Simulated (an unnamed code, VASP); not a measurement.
## Cross-check of Ge between VASP and the unnamed code

Aim: how closely do two programs agree when they are given the same cell, functional and k mesh? The cell is taken from a series of runs on this material, whose earlier steps may have relaxed, scaled, displaced or heated it; both programs get it as it stands.

Calculated with the unnamed code; plane waves, with VASP 6.6.1 beside it; PBE.

### Step 1. Set-up

The cell holds 2 atoms: 2 Ge. Cell: a = 3.963 Å, b = 3.963 Å, c = 25.160 Å, α = 90.0°, β = 90.0°, γ = 120.0°. Vacuum lies along c.

### Step 2. The unnamed code: zone-centre phonons, PBE, pair 1

The unnamed code runs on its PAW soft_1 files.

Second derivatives magnify differences that forces hide, and they need a tight electronic threshold.

Contents of input.yaml:

```yaml
crystal:
  lattice:
    - [3.9626359423, 0.0, 0.0]
    - [-1.9813179712, 3.431743392, 0.0]
    - [0.0, 0.0, 25.16]
  atoms:
    - { symbol: Ge, position: [0.3333333333, 0.6666666667, 0.4115263883] }
    - { symbol: Ge, position: [0.6666666667, 0.3333333333, 0.3833861713] }
  periodic: [true, true, false]
kpoints:
  mp_grid: { grid: [12, 12, 1] }
hamiltonian:
  xc: pbe
  pseudopotentials: { kind: paw, paw: { folder: soft_1 } }
scf:
  occupations: { method: methfessel_paxton, width: 0.2 }
output:
  eigenvalues: true
phonons:
  method: dfpt
```

Command:

```console
dft run input.yaml --threads 4 --pin off --max-ram 16384MiB --backend cpu --events-out ev --progress --plain --runs-dir out
```

Numbers of over 12 decimals in the logs are rounded to 6 here.

The log of the run:

```text
Warning: crystal.symmetry: narrowed to the stabiliser of the run's FFT grids — unitary ops 12 → 6. A phonons.method: dfpt run fills in the rows of the dynamical matrix that it does not solve by its symmetry operations, which is exact only for operations that map its FFT grids onto themselves: filled in by any other, the frequencies could depend on the order in which like atoms are typed, or, by more than the grids' own error, on where the crystal sits among the grids' points. Excluded: 6 operations. The run can therefore solve more perturbations, solve them on more k-points, or both, and cost more. [rest of the remark cut]
Engine: dft, aarch64-unknown-linux-gnu
Pseudopotentials: kind: paw
Pseudopotential: Ge, paw, valence charge 14, recommended cutoff 420 eV (normal), soft_1/Ge.paw
Functional definition: PBE
  parameter kappa = 0.804
  parameter beta = 0.066725
  exchange = pbe_x(kappa = kappa, mu = beta*pi^2/3)
  correlation = pbe_c(beta = beta)
Crystal: 2 atoms, lattice volume = 342.145 Å³
Basis set: ecut = 420 eV, 6793 PW (Γ), exchange–correlation on 54×54×360 points (8 copies of the dense FFT grid, shifted against one another)
Bands: 18, of which v1, the nominal top of the filled ones, is band 14 counted from 1 (13 counted from 0)
Symmetry: 12 space group operations
k-points: 43 of 144 (irreducible under 2 space group operations, time reversal used)
Non-local potential: Ge, projectors of the file, l = 0: 2, l = 1: 2, l = 2: 3, l = 3: 1
PAW form: soft (Blöchl's): semilocal exchange-correlation on the pseudo side does not see the compensation charge
PAW one-centre angular grid: Ge, 590 points (default); XC on 64 Gauss nodes
Initial density: superposition of atomic densities (neutral atoms: chi_scale 0, normalization atom)
Initial wavefunctions: pseudopotential atomic-orbital guess
Functional: x = pbe(κ = 0.804, μ = 0.219515), c = pbe(β = 0.066725)
iter 1 solved again at ethr=2.12e-3 eV; its pass at ethr=3.10e-3 eV (dr2=5.94e-1 eV) is discarded
SCF iter   1: F=—  HF=-8589.159741 eV  |F-HF|=—  |Δ(HF+E_count)|=         —  Δρ=1.21e-2  dr2=5.99e-1  ethr=2.12e-3  ⟨swp⟩=1.3  Hψ=5918  notcnv=0
preconditioner: auto → LDOS  [insulator: Δε(μ)=0.515 eV  Ē_g=8.979 eV  σ=0.200 eV  W_gap=0.50  n_scr=14 (ndim 8)  ℏωp=5.7 eV  f_vac=0.788  D(μ)=0.23/eV (n_scr^D=2)  ε∞_Penn≈1.4  β→1.0]
SCF iter   2: F=—  HF=-8589.031657 eV  |F-HF|=—  |Δ(HF+E_count)|=   1.28e-1  S|Δr|=    0.00e0  Δρ=3.46e-3  dr2=7.66e-2  ethr=2.12e-3  ⟨swp⟩=4.4  Hψ=2110  notcnv=0
SCF iter   3: F=—  HF=-8589.001576 eV  |F-HF|=—  |Δ(HF+E_count)|=   3.01e-2  S|Δr|=    0.00e0  Δρ=8.22e-4  dr2=2.73e-3  ethr=2.74e-4  ⟨swp⟩=3.5  Hψ=1857  notcnv=0
SCF iter   4: F=—  HF=-8589.000584 eV  |F-HF|=—  |Δ(HF+E_count)|=   9.92e-4  S|Δr|=    0.00e0  Δρ=1.05e-4  dr2=3.10e-5  ethr=9.76e-6  ⟨swp⟩=2.7  Hψ=1549  notcnv=0
SCF iter   5: F=—  HF=-8589.000540 eV  |F-HF|=—  |Δ(HF+E_count)|=   4.38e-5  S|Δr|=    0.00e0  Δρ=6.29e-5  dr2=9.37e-6  ethr=1.11e-7  ⟨swp⟩=3.0  Hψ=1955  notcnv=0
SCF iter   6: F=—  HF=-8589.000527 eV  |F-HF|=—  |Δ(HF+E_count)|=   1.33e-5  S|Δr|=    0.00e0  Δρ=1.36e-5  dr2=4.49e-7  ethr=3.35e-8  ⟨swp⟩=2.0  Hψ=1382  notcnv=0
SCF iter   7: F=—  HF=-8589.000534 eV  |F-HF|=—  |Δ(HF+E_count)|=   6.45e-6  S|Δr|=    0.00e0  Δρ=2.25e-6  dr2=1.76e-8  ethr=1.60e-9  ⟨swp⟩=2.7  Hψ=1583  notcnv=0
SCF iter   8: F=—  HF=-8589.000534 eV  |F-HF|=—  |Δ(HF+E_count)|=   1.22e-8  S|Δr|=    0.00e0  Δρ=1.53e-7  dr2=6.46e-11  ethr=6.30e-11  ⟨swp⟩=3.0  Hψ=1546  notcnv=0
SCF iter   9: F=-8589.000534 eV  HF=-8589.000534 eV  |F-HF|=7.46e-11  |Δ(HF+E_count)|=  6.37e-10  S|Δr|=    0.00e0  Δρ=2.25e-8  dr2=1.68e-12  ethr=1.00e-12  ⟨swp⟩=14.3  Hψ=6180  notcnv=0
SCF 1 converged in 9 iterations: F = -8589.000534 eV  dr2 = 1.68e-12
  greatest PAW one-centre occupation: 0.998 electrons in one spin orbital (limit 2), on the Ge atom at site 1 (counted from 0), in its partial waves of l = 2
DFPT response loops at Γ: preconditioner auto → none (partly filled bands, converged f_vac=0.804); β = 0.50; Broyden in place of MSR1
SCF converged after 9 iterations
Stability not checked: this state was not tested for a lower state beside it, because cold or Methfessel-Paxton smearing, or corrected tetrahedra, fill the levels in a way that the test cannot read (fill_not_monotonic; see scf.lower_state_search)
Free energy (F): -8589.000534 eV
Harris-Foulkes:  -8589.000534 eV  (|F-HF|=7.46e-11)
Internal energy: -8588.999535 eV  (E = F + TS)
E sigma→0 (E₀):  -8589.000284 eV
Entropy (-TS):   -0.000999 eV (-0.499 meV/atom)
Fermi energy:    -4.459507 eV
Step filling:    the computed levels leave a gap of 0.0000 eV = 0.0 smearing widths at the electron count; against every level under it full and every level over it empty, smearing changes F+E_penalty+E_count by -1.479 meV and its σ→0 estimate by -1.230 meV
--- Per-component energies (eV) ---
  E_band       = -650.008747
  E_kinetic    = 183.870969
  E_local      = -33627.847447  (includes V_loc(G=0)·N_el)
  E_nonlocal   = 432.292526
  E_hartree    = 16533.210787
  E_xc         = -142.471224
  E_vxc        = -128.772132  (∫ρ·V_xc dr)
  E_paw        = -4022.714713  (= ΣΔE_a)
  E_vpaw       = -575.974262  (= ΣTr[D̂ρ^β])
  E_aug_tail   = 0.000032  (compensation charges beyond the density's cutoff)
  E_ewald      = 12054.659534
  E_smearing   = -0.000999  (= −TS)
  E_closure    = -0.000000  (closes the sum)
  Σ components = -8589.000534   (vs F -8589.000534, Δ=0.00e0)
--- Band table (eV; the first three rows and the last of 43) ---
  k-point 0: bands = [... 10 lower, -15.8824, -8.0376, -4.7451, -4.7451, -3.4614, -2.2212, -0.3743, -0.3743]
  k-point 1: bands = [... 10 lower, -15.8027, -8.0614, -5.6276, -4.9162, -2.6274, -2.1793, -0.4730, -0.1452]
  k-point 2: bands = [... 10 lower, -15.5654, -8.3531, -6.5365, -5.3067, -2.1715, -2.0495, -0.1468, 0.1173]
  k-point 42: bands = [... 10 lower, -13.8674, -11.3933, -7.7018, -5.5278, -3.3902, 0.3152, 0.6543, 0.8716]
--- Phonons (Γ-DFPT): 4 representative perturbations + reference, on 43 of 144 k-points (Σ response iterations 13) ---
  ASR residual: 8.164e-5 → 0.000e0 eV/Å²; symmetrization residual: 6.280e-5 eV/Å²
  The last average, over the group as it would stand without the narrowing to the FFT grids, took up to 5.329e-15 eV/Å² of the zone centre's force constants
  ASR residual per site (eV/Å²): 3.93e-5 8.16e-5
  Γ frequencies (cm⁻¹): 0.00 0.00 0.00 176.40 300.74 300.74
  non-analytic LO–TO correction: not included (Born effective charges unavailable; polar crystals: no LO–TO splitting at Γ)
```

Wall time 29 s (4 threads of Arm Neoverse V2, shared host); peak memory 1.3 GiB.

Reading the cycles: dr2 is the Hartree energy of the density residual (eV), the measure of convergence; HF is the Harris–Foulkes estimate of the energy, which meets the free energy F at convergence.

### Step 3. VASP: zone-centre phonons, PBE, pair 1

The same cell, functional, mesh and smearing now go to VASP, with its own data sets.

Lines of VASP's logs that name or quote its potential files are left out.

Contents of INCAR:

```
SYSTEM = Ge
PREC = Accurate
ENCUT = 500
EDIFF = 1E-08
NELM = 120
ISMEAR = 1
SIGMA = 0.2
LREAL = .FALSE.
ALGO = Normal
GGA = PE
NBANDS = 20
LORBIT = 11
LWAVE = .FALSE.
LCHARG = .FALSE.
ISIF = 2
LDIPOL = .TRUE.
IDIPOL = 3
DIPOL = 0.5 0.5 0.397
LVHAR = .TRUE.
IBRION = 8
LASPH = .TRUE.
GGA_COMPAT = .FALSE.
NELMDL = -8
KPAR = 2
```

Contents of POSCAR:

```
Ge
1.0
    3.9626359423      0.0000000000      0.0000000000
   -1.9813179712      3.4317433920      0.0000000000
    0.0000000000      0.0000000000     25.1600000000
Ge
2
Direct
    0.3333333333      0.6666666667      0.4115263883
    0.6666666667      0.3333333333      0.3833861713
```

Contents of KPOINTS:

```
Automatic mesh
0
Gamma
12 12 1
0 0 0
```

PAW data sets: Ge_d (PBE family, release 64).

Command:

```console
mpirun -np 2 vasp_std
```

The log of the run:

```text
[banner, memory and clock lines left out]
running    2 mpi-ranks, on    1 nodes
 distrk:  each k-point on    1 cores,    2 groups
 distr:  one band on    1 cores,    1 groups

 POSCAR found type information on POSCAR Ge
 POSCAR found :  1 types and       2 ions
 LDA part: xc-table for (Slater+PW92), standard interpolation
 POSCAR, INCAR and KPOINTS ok, starting setup
 FFT: planning ... GRIDC
 FFT: planning ... GRID_SOFT
 FFT: planning ... GRID
 WAVECAR not read
 entering main loop
       N       E                     dE             d eps       ncg     rms          rms(c)
DAV:   1     0.155419004496E+03    0.15542E+03   -0.13976E+04   912   0.141E+03
DAV:   2     0.816348404807E+01   -0.14726E+03   -0.14342E+03  1052   0.270E+02
DAV:   3    -0.757289482291E+01   -0.15736E+02   -0.15654E+02  1000   0.111E+02
DAV:   4    -0.821507742285E+01   -0.64218E+00   -0.64166E+00   992   0.261E+01
DAV:   5    -0.824961228824E+01   -0.34535E-01   -0.34534E-01  1048   0.573E+00
DAV:   6    -0.825054422402E+01   -0.93194E-03   -0.93193E-03  1084   0.812E-01
DAV:   7    -0.825057423481E+01   -0.30011E-04   -0.30011E-04  1108   0.140E-01
DAV:   8    -0.825057526603E+01   -0.10312E-05   -0.10309E-05  1100   0.252E-02    0.303E+00
DAV:   9    -0.813444770949E+01    0.11613E+00   -0.58198E-02  1176   0.305E+00    0.178E+00
DAV:  10    -0.805665672984E+01    0.77791E-01   -0.17674E-01  1112   0.446E+00    0.189E-01
DAV:  11    -0.805533636499E+01    0.13204E-02   -0.20978E-02   864   0.169E+00    0.994E-02
DAV:  12    -0.805417908497E+01    0.11573E-02   -0.16585E-03  1140   0.402E-01    0.580E-02
DAV:  13    -0.805370847026E+01    0.47061E-03   -0.58314E-04   852   0.140E-01    0.241E-02
DAV:  14    -0.805387211218E+01   -0.16364E-03   -0.13280E-04   864   0.812E-02    0.188E-02
[...]
DAV:  20    -0.805511477501E+01   -0.10073E-04   -0.56973E-07  1024   0.130E-02    0.921E-04
DAV:  21    -0.805513141405E+01   -0.16639E-04   -0.72535E-07   868   0.637E-03    0.639E-04
DAV:  22    -0.805513579517E+01   -0.43811E-05   -0.15845E-07   792   0.377E-03    0.289E-04
DAV:  23    -0.805513742672E+01   -0.16316E-05   -0.31833E-08   720   0.699E-04    0.184E-04
DAV:  24    -0.805513778980E+01   -0.36307E-06   -0.88062E-09   792   0.104E-03    0.548E-05
DAV:  25    -0.805513786589E+01   -0.76097E-07   -0.22116E-10   704   0.311E-04    0.204E-05
DAV:  26    -0.805513790595E+01   -0.40058E-07    0.11337E-10   700   0.172E-04    0.904E-06
DAV:  27    -0.805513790844E+01   -0.24920E-08    0.64796E-10   700   0.106E-04
   1 F= -.80551379E+01 E0= -.80547986E+01  d E =-.101795E-02
 Linear response reoptimize wavefunctions to high precision
DAV:   1    -0.805513791129E+01   -0.28413E-08    0.66373E-10   652   0.802E-05
DAV:   2    -0.805513791131E+01   -0.21828E-10    0.70893E-10   628   0.479E-05
 Linear response DOF=           2
 Linear response progress:
  Degree of freedom:   1/  2
       N       E                     dE             d eps       ncg     rms          rms(c)
RMM:   1    -0.186834924754E+00   -0.18683E+00    0.74310E+00  3595   0.430E+01
RMM:   2    -0.194059370459E+00   -0.72244E-02   -0.16983E-02  4746   0.121E+00    0.774E-02
RMM:   3    -0.194378997568E+00   -0.31963E-03   -0.22955E-03  5254   0.453E-01    0.450E-02
RMM:   4    -0.194395311737E+00   -0.16314E-04   -0.17891E-04  5349   0.149E-01    0.618E-03
RMM:   5    -0.194416349259E+00   -0.21038E-04   -0.78728E-06  5646   0.573E-02    0.252E-03
RMM:   6    -0.194430468968E+00   -0.14120E-04    0.13248E-05  5824   0.200E-02    0.573E-04
RMM:   7    -0.194433908978E+00   -0.34400E-05   -0.16883E-06  5864   0.813E-03    0.308E-04
RMM:   8    -0.194434372029E+00   -0.46305E-06   -0.40020E-07  5883   0.330E-03    0.515E-05
RMM:   9    -0.194434566261E+00   -0.19423E-06   -0.55868E-07  6071   0.143E-03    0.427E-05
RMM:  10    -0.194434579351E+00   -0.13090E-07    0.90805E-07  6015   0.611E-04    0.322E-05
RMM:  11    -0.194435195513E+00   -0.61616E-06    0.19454E-07  5909   0.309E-04    0.239E-05
RMM:  12    -0.194434988086E+00    0.20743E-06    0.92854E-08  5753   0.155E-04    0.649E-06
RMM:  13    -0.194435047327E+00   -0.59241E-07   -0.91735E-08  6202   0.851E-05    0.280E-06
RMM:  14    -0.194435079330E+00   -0.32003E-07   -0.88423E-08  6049   0.523E-05    0.582E-07
RMM:  15    -0.194435082051E+00   -0.27204E-08   -0.78827E-08  6076   0.368E-05    0.131E-06
 first order change of Fermi-energy  -0.31951E-04
 force on displaced ion       1 direction 1 : -12.111  -0.000  -0.000
 Linear response progress:
  Degree of freedom:   2/  2
       N       E                     dE             d eps       ncg     rms          rms(c)
RMM:   1    -0.206781462556E+00   -0.20678E+00    0.88126E+00   766   0.526E+01
RMM:   2    -0.201775668393E+00    0.50058E-02   -0.58193E-02  1250   0.494E+00    0.264E-01
RMM:   3    -0.197454231949E+00    0.43214E-02   -0.19500E-02  1268   0.153E+00    0.704E-02
[... 6 lines left out ...]
RMM:  10    -0.198663152075E+00   -0.15235E-05   -0.54383E-06  1323   0.566E-03    0.800E-04
RMM:  11    -0.198662171448E+00    0.98063E-06   -0.35073E-06  1454   0.357E-03    0.392E-04
RMM:  12    -0.198657131053E+00    0.50404E-05   -0.49162E-07  1335   0.213E-03    0.195E-04
RMM:  13    -0.198653311195E+00    0.38199E-05   -0.22124E-07  1334   0.129E-03    0.969E-05
RMM:  14    -0.198650538020E+00    0.27732E-05   -0.58692E-08  1526   0.655E-04    0.474E-05
RMM:  15    -0.198649648078E+00    0.88994E-06    0.15986E-08  1327   0.546E-04    0.283E-05
RMM:  16    -0.198649763021E+00   -0.11494E-06   -0.37259E-08  1331   0.399E-04    0.217E-05
RMM:  17    -0.198649994146E+00   -0.23113E-06    0.62643E-09  1367   0.204E-04    0.101E-05
RMM:  18    -0.198650640168E+00   -0.64602E-06    0.16551E-09  1527   0.128E-04    0.833E-06
RMM:  19    -0.198650928998E+00   -0.28883E-06    0.11408E-08  1350   0.978E-05    0.485E-06
RMM:  20    -0.198651258625E+00   -0.32963E-06   -0.20445E-09  1495   0.609E-05    0.128E-06
RMM:  21    -0.198651311516E+00   -0.52891E-07    0.14100E-09  1513   0.375E-05    0.818E-07
RMM:  22    -0.198651336360E+00   -0.24844E-07   -0.18851E-09  1398   0.341E-05    0.942E-07
RMM:  23    -0.198651345988E+00   -0.96287E-08   -0.23213E-09  1495   0.275E-05    0.250E-07
 first order change of Fermi-energy  -0.23522E+00
 force on displaced ion       1 direction 3 :  -0.000  -0.000  -4.180
 Linear response finished
```

OUTCAR, selected parts (step 3):

```text
ion  position               nearest neighbor table
   1  0.333  0.667  0.412-   2 2.39   2 2.39   2 2.39
   2  0.667  0.333  0.383-   1 2.39   1 2.39   1 2.39

  LATTYP: Found a hexagonal cell.
 ALAT       =     3.9626359423
 C/A-ratio  =     6.3493089868

 Subroutine GETGRP returns: Found 12 space group operations
 (whereof  6 operations were pure point group operations)

The static configuration has the point symmetry C_3v.
 The point group associated with its full space group is D_3d.

 Found     19 irreducible k-points:

   k-points           NKPTS =     19   k-points in BZ     NKDIM =     19   number of bands    NBANDS=     20

   dimension x,y,z NGX =    30 NGY =   30 NGZ =  192
   dimension x,y,z NGXF=    60 NGYF=   60 NGZF=  384

   ENCUT  =  500.0 eV  36.75 Ry    6.06 a.u.   7.22  7.22 45.87*2*pi/ulx,y,z

   NELECT =      28.0000    total number of electrons

 k-points in reciprocal lattice and weights: Automatic mesh
   0.00000000  0.00000000  0.00000000       0.007
   0.08333333  0.00000000  0.00000000       0.042
   0.16666667 -0.00000000  0.00000000       0.042
   0.25000000 -0.00000000  0.00000000       0.042
   0.33333333 -0.00000000  0.00000000       0.042
   0.41666667  0.00000000  0.00000000       0.042
   0.50000000 -0.00000000  0.00000000       0.021
   0.08333333  0.08333333  0.00000000       0.042
   0.16666667  0.08333333  0.00000000       0.083
[...]
0.33333333  0.25000000  0.00000000       0.083
   0.33333333  0.33333333  0.00000000       0.014

 dipolmoment           0.000000      0.000000      0.000002 electrons x Angstroem

 average (electrostatic) potential at core
       1 -82.2256       2 -82.2256

  Total        1.1520003      1.1520003     -0.0332084     -0.0000000      0.0000000      0.0000000
  in kB        5.3945294      5.3945294     -0.1555067     -0.0000000      0.0000000      0.0000000
  external PRESSURE =       3.5445174 kB  Pullay stress =       0.0000000 kB

  energy-cutoff  :      500.00
  volume of cell :      342.14
      direct lattice vectors                 reciprocal lattice vectors
     3.962635942  0.000000000  0.000000000     0.252357273  0.145698539  0.000000000
    -1.981317971  3.431743392  0.000000000     0.000000000  0.291397079  0.000000000
     0.000000000  0.000000000 25.160000000     0.000000000  0.000000000  0.039745628

 POSITION                                       TOTAL-FORCE (eV/Angst)
 -----------------------------------------------------------------------------------
     -0.00000      2.28783     10.35400         0.000000      0.000000     -0.000501
      1.98132      1.14391      9.64600        -0.000000      0.000000      0.000501
 -----------------------------------------------------------------------------------
    total drift:                               -0.000000     -0.000000      0.000522

 Eigenvectors and eigenvalues of the dynamical matrix
 ----------------------------------------------------

   1 f  =    9.029211 THz    56.732204 2PiTHz  301.182051 cm-1    37.341798 meV
             X         Y         Z           dx          dy          dz
     -0.000000  2.287829 10.354004     0.401935   -0.581763    0.000000
      1.981318  1.143914  9.645996    -0.401935    0.581763   -0.000000

   2 f  =    9.029211 THz    56.732204 2PiTHz  301.182051 cm-1    37.341798 meV
             X         Y         Z           dx          dy          dz
     -0.000000  2.287829 10.354004     0.581763    0.401935   -0.000000
      1.981318  1.143914  9.645996    -0.581763   -0.401935    0.000000

   3 f  =    5.304806 THz    33.331079 2PiTHz  176.949280 cm-1    21.938905 meV
             X         Y         Z           dx          dy          dz
     -0.000000  2.287829 10.354004    -0.000000    0.000000    0.707107
      1.981318  1.143914  9.645996     0.000000   -0.000000   -0.707107

   4 f  =    0.000000 THz     0.000001 2PiTHz    0.000004 cm-1     0.000000 meV
             X         Y         Z           dx          dy          dz
     -0.000000  2.287829 10.354004    -0.167018   -0.684322    0.061708
      1.981318  1.143914  9.645996    -0.167018   -0.684322    0.061708

   5 f  =    0.000000 THz     0.000000 2PiTHz    0.000002 cm-1     0.000000 meV
             X         Y         Z           dx          dy          dz
     -0.000000  2.287829 10.354004    -0.687095    0.166115   -0.017516
      1.981318  1.143914  9.645996    -0.687095    0.166115   -0.017516

   6 f/i=    0.000000 THz     0.000001 2PiTHz    0.000008 cm-1     0.000001 meV
             X         Y         Z           dx          dy          dz
     -0.000000  2.287829 10.354004     0.002455   -0.064099   -0.704191
      1.981318  1.143914  9.645996     0.002455   -0.064099   -0.704191

 ELASTIC MODULI CONTR FROM IONIC RELAXATION (kBar)
 Direction    XX          YY          ZZ          XY          YZ          ZX
 --------------------------------------------------------------------------------
 XX        -354.6288   -307.5717   -326.8401      0.0000    -20.6515      0.0000
 YY        -307.5717   -354.6288   -326.8401      0.0000     20.6515     -0.0000
 ZZ        -326.8401   -326.8401   -322.6347      0.0000     -0.0000      0.0000
 XY           0.0000      0.0000      0.0000    -23.5285     -0.0000    -26.3593
 YZ         -20.6515     20.6515     -0.0000     -0.0000    -18.1263      0.0000
 ZX           0.0000     -0.0000      0.0000    -26.3593      0.0000    -29.5307
 --------------------------------------------------------------------------------

 vacuum level on the upper side and lower side of the slab         1.199         1.199
```

Energies printed during the response cycles are not total energies of the cell.

### A check: the dipole correction in a response run

The input of VASP's phonon run in step 3 combines linear response (IBRION = 8) with the dipole correction (LDIPOL). VASP doesn't warn of that, but in this version the combination can spoil the modes that move atoms along the normal.

The rerun leaves the dipole correction out. Changes to INCAR:

```diff
-LDIPOL = .TRUE.
-IDIPOL = 3
-DIPOL = 0.5 0.5 0.397
-LVHAR = .TRUE.
-KPAR = 2
+KPAR = 4
```

KPAR shares the k points among the ranks. The runs side by side:

| run | LDIPOL |
| --- | --- |
| first run | on |
| rerun | off |
| finite displacements | on |

The modes in cm⁻¹, with imaginary ones negative and each column sorted, so that a row need not be the same vibration throughout:

| no. | first run | rerun | finite displacements | unnamed code, unchanged |
| --- | --- | --- | --- | --- |
| 1 | 0.0 | 0.0 | 0.0 | 0.0 |
| 2 | 0.0 | 0.0 | 0.0 | 0.0 |
| 3 | 0.0 | 0.0 | 0.0 | 0.0 |
| 4 | 176.9 | 176.1 | 176.3 | 176.4 |
| 5 | 301.2 | 301.2 | 300.8 | 300.7 |
| 6 | 301.2 | 301.2 | 300.8 | 300.7 |

Finite displacements (IBRION = 6) are an independent check, and do work with the dipole correction. Row by row, the rerun and that check differ by at most 0.4 cm⁻¹. The first run was on 2 MPI ranks of Intel Xeon Platinum 8488C (Sapphire Rapids), shared host. The new runs used another build of VASP 6.6.1, on 4 MPI ranks of AMD EPYC (Zen 3) in a virtual machine, shared host.

Row by row, the first run and the rerun differ by at most 0.9 cm⁻¹. Row by row, the rerun and the unnamed code differ by at most 0.5 cm⁻¹. The other numbers above are still those of the first settings.

(Part 1 of 2 ends here.)

[Lines on the potential files, build, host, timing and source positions are cut from VASP's logs without a mark.]

[Logs are printed without paths, hosts, clocks, repeated set-up lines and the standing remarks that a program may print on its own settings, such as how far it seeks lower states.]

[Hosts, paths, dates, database ids (printed as entryN), source tags and the programs' standing remarks are cut or masked in the printed files.]

[VASP runs that did not converge can be left out without a line of their own.]
